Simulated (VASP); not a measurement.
Input of a VASP 6.6.1 run:

Contents of INCAR:

```
SYSTEM = TaN
PREC = Accurate
ENCUT = 600
EDIFF = 1E-8
ISMEAR = -1
SIGMA = 0.15
LREAL = .False.
LASPH = .True.
NELM = 100
ALGO = Normal
ISIF = 3
LWAVE = .False.
LCHARG = .True.
GGA = PE
IBRION = 6
NFREE = 2
POTIM = 0.015
NSW = 1
```

The input KPOINTS:

```
Automatic mesh
0
Gamma
  16 16 16
  0 0 0
```

File POSCAR:

```
TaN
1.0
    0.0000000000      2.1942478648      2.1942478648
    2.1942478648      0.0000000000      2.1942478648
    2.1942478648      2.1942478648      0.0000000000
Ta N
1 1
Direct
    0.5000000000      0.5000000000      0.5000000000
    0.0000000000      0.0000000000      0.0000000000
```

Potentials or basis: VASP PAW PBE potentials, release 64 (Ta_pv, N).

The run is started by

```console
$ cat potpaw_PBE.64/Ta_pv/POTCAR potpaw_PBE.64/N/POTCAR > POTCAR
$ mpirun -np 1 vasp_std > vasp.out
```

(1) Predict the elastic constants C11, C12, C44.

(2) Estimate the Voigt bulk modulus.

(3) What does it give for the highest phonon frequency at Γ?

Answers

(1) 776, 157, 56 GPa.

(2) 364 GPa.

(3) 409 cm⁻¹.

On the elastic constants: the cell is under a pressure of 7.8 GPa, the mean of the first three numbers on the first "in kB" line of OUTCAR. VASP's IBRION = 6 tables leave the pressure out of the nine constants of the upper-left block (C11, C12, …, C33). This is a convention, and it matters only for a stressed cell: the moduli and the test of stability need the slopes of stress against strain, which include it. So 7.8 GPa was added to those nine, and the others, such as C44, are unchanged. That makes C11 776 GPa in place of 768, and the Voigt bulk modulus 364 GPa in place of 356.

Caveat: the cell is under stress, which shifts elastic constants.

Timing: the PBE elastic-constant run behind this (2 atoms in its input) took 71 min (wall time) on one MPI rank of Intel Xeon Platinum 8488C (Sapphire Rapids). The host was shared, so the time is rough.

Checking the settings:

The output of the VASP run above holds a warning:

```
Your highest band is occupied at some k-points! Unless you are
performing a calculation for an insulator or semiconductor, without
unoccupied bands, you have included TOO FEW BANDS!! Please increase
the parameter NBANDS in file INCAR to ensure that the highest band
is unoccupied at all k-points. It is always recommended to include
a few unoccupied bands to accelerate the convergence of
molecular-dynamics runs (even for insulators or semiconductors),
since the presence of unoccupied bands improves wavefunction
prediction and helps to suppress 'band-crossings'.
```

With 12 bands the highest one wasn't always empty. A run without an empty band can't tell whether further states should be occupied, and if they should, its results are off.

So the calculation was run again with this line in the INCAR, all else as before:

```
NBANDS = 18
```

The warning no longer appears.

|  | first run | second run |
| --- | --- | --- |
| highest mode of the calculated cell (cm⁻¹) | 409 | 409 |

Here the values hardly move, which could only be known by checking.

Both runs used VASP 6.6.1, the later one in a build with local bug fixes. The second took 46 min on one core of an Intel Xeon Platinum 8375C, on a shared host.
